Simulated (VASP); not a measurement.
# Zr5Ti3 in VASP: further runs

The runs below take Zr5Ti3 through single point, with PBE.

Program: VASP 6.6.1. These are calculated values, not measurements. Logs are shortened: lines on timing, memory, paths and dates and some standing lists are left out, and cuts for length are marked.

## Step 1: The cell of the first run

The cell holds a disordered packing, 24 atoms: a = 8.094 Å, b = 7.894 Å, c = 8.125 Å, α = 90.12°, β = 85.96°, γ = 91.03°.

## Step 2: Single point, PBE

INCAR reads:

```
SYSTEM = Zr5Ti3
  ALGO = Normal
  EDIFF = 1E-6
  ENCUT = 400
  GGA = PE
  GGA_COMPAT = .False.
  ISIF = 2
  ISMEAR = -1
  ISYM = -1
  LASPH = .True.
  LCHARG = .False.
  LREAL = Auto
  LWAVE = .False.
  NBANDS = 162
  NELM = 120
  PREC = Accurate
  SIGMA = 0.2568
```

KPOINTS reads:

```
explicit points
1
Reciprocal
  0.25000000   0.25000000   0.25000000 1
```

POSCAR reads:

```
Zr5Ti3
1.0
    8.0883500000     -0.0717440000      0.2860350000
   -0.0717440000      7.8939330000     -0.0068350000
    0.2860350000     -0.0068350000      8.1197920000
Zr Ti
15 9
Direct
    0.7422435460      0.0786498136      0.3682278978
    0.0641450910      0.4542351023      0.8818490616
    0.9273891907      0.8230379001      0.7665588844
    0.2295825838      0.1019591289      0.8284359053
    0.1413245902      0.0848158597      0.2663529974
    0.6048386724      0.7149171706      0.5780101792
    0.5144523549      0.1497382969      0.1090290345
    0.9398950828      0.4367479632      0.2319424294
   -0.0419163562      0.1501009352      0.5563969477
    0.0841167821      0.7950645199      0.0601574427
    0.7043942562      0.4473041490      0.9223000925
    0.3015982303      0.4360938113      0.0989706450
    0.4050828172      0.4084265338      0.7454911076
    0.7665895480      0.4251424721      0.5852215682
    0.3574654392      0.1418815885      0.5111562136
    0.4418415335      0.7880503299      0.9566973121
    0.2076657185      0.7718469458      0.6787574004
   -0.0477880337      0.7237867226      0.4512653936
    0.8964386340      0.1205862238      0.0503991213
    0.2081495551      0.4517477111      0.4946133642
    0.3672507434      0.7886712315      0.3562287065
    0.6964869289      0.7805092714      0.1690031151
    0.6050526342      0.4851965951      0.2765936724
    0.5960519937      0.0479534443      0.8076257409
```

Potentials or basis: VASP PAW PBE potentials, release 64 (Zr_sv, Ti_sv).

Launch:

```
cat potpaw_PBE.64/Zr_sv/POTCAR potpaw_PBE.64/Ti_sv/POTCAR > POTCAR
mpirun -np 1 vasp_std > vasp.out
```

OUTCAR:

```text
SYSTEM = Zr5Ti3
   EDIFF = 1E-6
   ENCUT = 400
   GGA = PE
   ISIF = 2
   ISMEAR = -1
   ISYM = -1
   LASPH = .True.
   LREAL = Auto
   NELM = 120
   PREC = Accurate

 ion  position               nearest neighbor table
   1  0.742  0.079  0.368-   9 2.46  19 2.81  22 2.89   7 2.96  14 3.26   5 3.28  15 3.29   8 3.37
                            18 3.40   6 3.47
   2  0.064  0.454  0.882-  12 2.70  11 2.91  13 2.93   8 2.95  10 3.06   4 3.12  17 3.16  19 3.21
                            20 3.28   3 3.29  14 3.53   9 3.70
   3  0.927  0.823  0.767-  17 2.37  18 2.67  10 2.79   9 3.09   6 3.22  24 3.24  19 3.29   2 3.29
                             4 3.33  11 3.63  14 3.72
   4  0.230  0.102  0.828-  15 2.73  13 2.84  17 2.88  24 3.00   2 3.12  19 3.14  10 3.23   9 3.25
                            16 3.25   3 3.33   7 3.37  12 3.50   5 3.58
   5  0.141  0.085  0.266-   9 2.75  19 2.76  15 2.77  10 2.88  21 3.11   7 3.23   8 3.27   1 3.28
                            12 3.30   4 3.58
   6  0.605  0.715  0.578-  14 2.66  21 2.80  18 2.92  23 3.04  13 3.14  24 3.22   3 3.22  17 3.30
                            16 3.31  22 3.39   1 3.47  11 3.65
   7  0.514  0.150  0.109-  24 2.62  12 2.87   1 2.96  23 3.08  19 3.11  11 3.12  16 3.17   5 3.23
                            22 3.34   4 3.37  15 3.42  13 3.76
   8  0.940  0.437  0.232-  23 2.74  18 2.88  19 2.92   2 2.95  12 3.05  14 3.11  20 3.15  11 3.26
                             5 3.27  10 3.31   1 3.37   9 3.49
   9  0.958  0.150  0.556-   1 2.46  14 2.69   5 2.75   3 3.09  20 3.12  15 3.23   4 3.25   8 3.49
                             2 3.70
  10  0.084  0.795  0.060-   3 2.79   5 2.88  16 2.96  19 3.01   2 3.06  17 3.19  22 3.20   4 3.23
                             8 3.31  18 3.33  12 3.39
  11  0.704  0.447  0.922-  14 2.76   2 2.91  13 2.91  23 2.95   7 3.12  19 3.25   8 3.26  22 3.30
                            24 3.40  12 3.47   3 3.63   6 3.65
  12  0.302  0.436  0.099-   2 2.70   7 2.87  13 2.94  23 2.95   8 3.05  16 3.17  20 3.25   5 3.30
                            10 3.39  11 3.47   4 3.50
  13  0.405  0.408  0.745-  20 2.70   4 2.84  15 2.87  11 2.91   2 2.93  12 2.94  14 3.12   6 3.14
                            24 3.32  17 3.37   7 3.76
  14  0.767  0.425  0.585-   6 2.66   9 2.69  11 2.76  18 2.94  23 2.95   8 3.11  13 3.12   1 3.26
                             2 3.53   3 3.72
  15  0.357  0.142  0.511-   4 2.73  20 2.76   5 2.77  13 2.87  21 3.06   9 3.23  24 3.29   1 3.29
                            17 3.39   7 3.42
  16  0.442  0.788  0.957-  24 2.63  22 2.78  10 2.96   7 3.17  12 3.17   4 3.25   6 3.31
  17  0.208  0.772  0.679-   3 2.37  21 2.84   4 2.88  18 2.89   2 3.16  10 3.19   6 3.30  13 3.37
                            15 3.39
  18  0.952  0.724  0.451-   3 2.67   8 2.88  17 2.89   6 2.92  14 2.94  10 3.33   1 3.40
  19  0.896  0.121  0.050-   5 2.76   1 2.81   8 2.92  10 3.01   7 3.11   4 3.14   2 3.21  11 3.25
                             3 3.29
  20  0.208  0.452  0.495-  13 2.70  15 2.76   9 3.12   8 3.15  12 3.25   2 3.28
  21  0.367  0.789  0.356-   6 2.80  17 2.84  15 3.06   5 3.11
  22  0.696  0.781  0.169-  23 2.57  16 2.78   1 2.89  10 3.20  11 3.30   7 3.34   6 3.39
[... 119 lines left out ...]
   IALGO  =     38    algorithm
   IMIX   =      4    mixing-type and parameters
     AMIX     =   0.40;   BMIX     =  1.00
     AMIX_MAG =   1.60;   BMIX_MAG =  1.00
  volume/ion in A,a.u.               =      21.57       145.58
  Fermi-wavevector in a.u.,A,eV,Ry     =   1.346372  2.544274 24.663519  1.812718
  Thomas-Fermi vector in A             =   2.474209
   LORBIT       =      0    0 simple, 1 ext, 2 COOP (PROOUT), +10 PAW based schemes
   GGA     = PE    functional components
   LHFCALC =     F    Hartree Fock is set to
   AEXX    =    0.0000 exact exchange contribution
   IVDW    =     0    specifies the selected vdW correction
   LEPSILON=     F    determine dielectric tensor
   LRPA    =     F    only Hartree local field effects (RPA)
 non-spin polarized calculation
  energy-cutoff  :      400.00
  volume of cell :      517.75
 maximum number of plane-waves:      9404
 NGX is ok and might be reduce to    54
   NGX = 27   NGY = 25   NGZ = 27

 number of electron     288.0000033 magnetization

 Free energy of the ion-electron system (eV)
  ---------------------------------------------------
  ext. energy  EPLUGINS =         0.00000000
  ---------------------------------------------------
  free energy    TOTEN  =      -192.63535864 eV

  energy without entropy =     -184.97368971  energy(sigma->0) =     -188.80452417

 E-fermi :   8.2682     XC(G=0): -11.0273

 val. band max:        8.2196789316   @ k =   0.2500   0.2500   0.2500
 cond. band min:       8.2948181615   @ k =   0.2500   0.2500   0.2500
 fundamental gap:      0.0751392299
 Fermi energy:         8.2681874412

 k-point     1 :       0.2500    0.2500    0.2500
  band No.  band energies     occupation
      1     -48.6068      2.00000
      2     -48.5103      2.00000
      3     -48.4734      2.00000
      4     -48.4456      2.00000
      5     -48.4344      2.00000
      6     -48.4307      2.00000
[... 148 lines left out ...]
    155       8.8465      0.19033
    156       8.8944      0.16054
 [bands above 156 left out]

------------------------ aborting loop because EDIFF is reached ----------------------------------------

  FORCE on cell =-STRESS in cart. coord.  units (eV):
  Direction    XX          YY          ZZ          XY          YZ          ZX
  --------------------------------------------------------------------------------------
  -------------------------------------------------------------------------------------
  Total       12.3969170     -2.9615386     14.4673667     -4.0683939      7.0621637      0.2754350
  in kB       38.3621112     -9.1644457     44.7690930    -12.5895963     21.8537811      0.8523302
  external PRESSURE =      24.6555862 kB  Pullay stress =       0.0000000 kB

 VOLUME and BASIS-vectors are now :
 -----------------------------------------------------------------------------
  energy-cutoff  :      400.00
  volume of cell :      517.75
      direct lattice vectors                 reciprocal lattice vectors
     8.088350000 -0.071744000  0.286035000     0.123798747  0.001121370 -0.004360101
    -0.071744000  7.893933000 -0.006835000     0.001121370  0.126689815  0.000067141
     0.286035000 -0.006835000  8.119792000    -0.004360101  0.000067141  0.123309513

 POSITION                                       TOTAL-FORCE (eV/Angst)
 -----------------------------------------------------------------------------------
      6.10321      0.56509      3.20170        -1.332689     -0.893809     -0.004787
      0.73848      3.57507      7.17567        -1.092036      0.130082     -2.057666
      7.66126      6.42523      6.48394        -3.052154     -0.118697      1.129612
      2.08659      0.78272      6.79170        -0.882150     -0.493510      2.058681
      1.21318      0.65757      2.20258         0.505470     -0.167610     -1.245069
      5.00619      5.59616      4.86144        -0.750799      1.872843      0.139165
[... 16 lines left out ...]
      4.93818      3.78481      2.41563        -1.536455     -0.697306      0.875808
      5.04865      0.33026      6.72792         1.015588      0.550841     -1.651709
 -----------------------------------------------------------------------------------
    total drift:                                0.003380      0.000607      0.000336

  FREE ENERGIE OF THE ION-ELECTRON SYSTEM (eV)
  ---------------------------------------------------
  free  energy   TOTEN  =      -192.6353586417 eV

  energy  without entropy=     -184.9736897053  energy(sigma->0) =     -188.80452417
```

OSZICAR:

```text
N       E                     dE             d eps       ncg     rms          rms(c)
DAV:   1     0.398520511523E+04    0.39852E+04   -0.12570E+05   324   0.164E+03
DAV:   2     0.356764286761E+03   -0.36284E+04   -0.35640E+04   332   0.581E+02
DAV:   3    -0.118319712363E+03   -0.47508E+03   -0.45960E+03   494   0.189E+02
[... lines left out ...]
DAV:  73    -0.192635354359E+03   -0.12738E-05   -0.12641E-05   168   0.155E-04    0.125E-02
DAV:  74    -0.192635355552E+03   -0.11927E-05   -0.11977E-05   168   0.174E-04    0.126E-02
DAV:  75    -0.192635356672E+03   -0.11195E-05   -0.11186E-05   168   0.147E-04    0.127E-02
DAV:  76    -0.192635357654E+03   -0.98224E-06   -0.10522E-05   168   0.388E-04    0.126E-02
DAV:  77    -0.192635358642E+03   -0.98790E-06   -0.99902E-06   168   0.202E-04
   1 F= -.19263536E+03 E0= -.18880452E+03  d E =-.766167E+01
```

It took 7.9 min on 1 thread of Intel Xeon Platinum 8375C at 2.90GHz (Ice Lake), shared host; peak memory 0.41 GiB.

Results:

* Free energy: -192.6354 eV
* Pressure: 2.5 GPa
* Largest force: 3.386 eV/Å

Forces in eV/Å, atoms in the order of the input:
```
Zr  -1.333 -0.894 -0.005
Zr  -1.092  0.130 -2.058
Zr  -3.052 -0.119  1.130
Zr  -0.882 -0.494  2.059
Zr   0.505 -0.168 -1.245
Zr  -0.751  1.873  0.139
Zr  -0.278 -1.060  0.875
Zr   0.005 -0.206  0.388
Zr   1.808 -0.438  2.828
Zr   0.395 -0.372  1.021
Zr  -0.133  0.781  1.393
Zr   0.542  0.767  1.386
Zr   1.436  0.893 -0.038
Zr   0.310 -0.582 -0.431
Zr   1.672 -0.835 -1.252
Ti  -0.431 -0.702  0.311
Ti   2.188 -0.259 -0.584
Ti   0.800  0.532 -1.315
Ti  -0.607 -0.082 -1.538
Ti  -0.802  0.881 -0.671
Ti  -0.350 -0.331 -1.140
Ti   0.571  0.828 -0.479
Ti  -1.536 -0.697  0.876
Ti   1.016  0.551 -1.652
```

Stress tensor (GPa, compression positive):
```
 3.84 -1.26  0.09
-1.26 -0.92  2.19
 0.09  2.19  4.48
```

Caveat: the atoms stand as in a frame of molecular dynamics.

[end of part 1 of 2]

Refining the calculation:

There is a warning in the output of one of the VASP runs behind these results (Zr5Ti3, PBE, 1×1×1 mesh):

```
Your highest band is occupied at some k-points! Unless you are
performing a calculation for an insulator or semiconductor, without
unoccupied bands, you have included TOO FEW BANDS!! Please increase
the parameter NBANDS in file INCAR to ensure that the highest band
is unoccupied at all k-points. It is always recommended to include
a few unoccupied bands to accelerate the convergence of
molecular-dynamics runs (even for insulators or semiconductors),
since the presence of unoccupied bands improves wavefunction
prediction and helps to suppress 'band-crossings'.
```

With 162 bands the highest one wasn't always empty. A run without an empty band can't tell whether further states should be occupied, and if they should, its results are off.

So the calculation was run again with this line in the INCAR, all else as before:

```
NBANDS = 227
```

The warning no longer appears.

|  | first run | second run |
| --- | --- | --- |
| energy per atom, σ → 0 (eV) | -7.8669 | -7.8632 |
| pressure (GPa) | 2.47 | 2.54 |
| largest force on an atom (eV/Å) | 3.386 | 3.392 |

With the change the energy per atom rises by 0.0037 eV. As far as this setting goes, the second run's values are the better ones. The other settings and the input cell are as before, and weren't tested.

Both runs used VASP 6.6.1, the later one in a build with local bug fixes that don't change this comparison. The second took 5.2 min on one core of an Intel Xeon Platinum 8259CL, on a shared host.
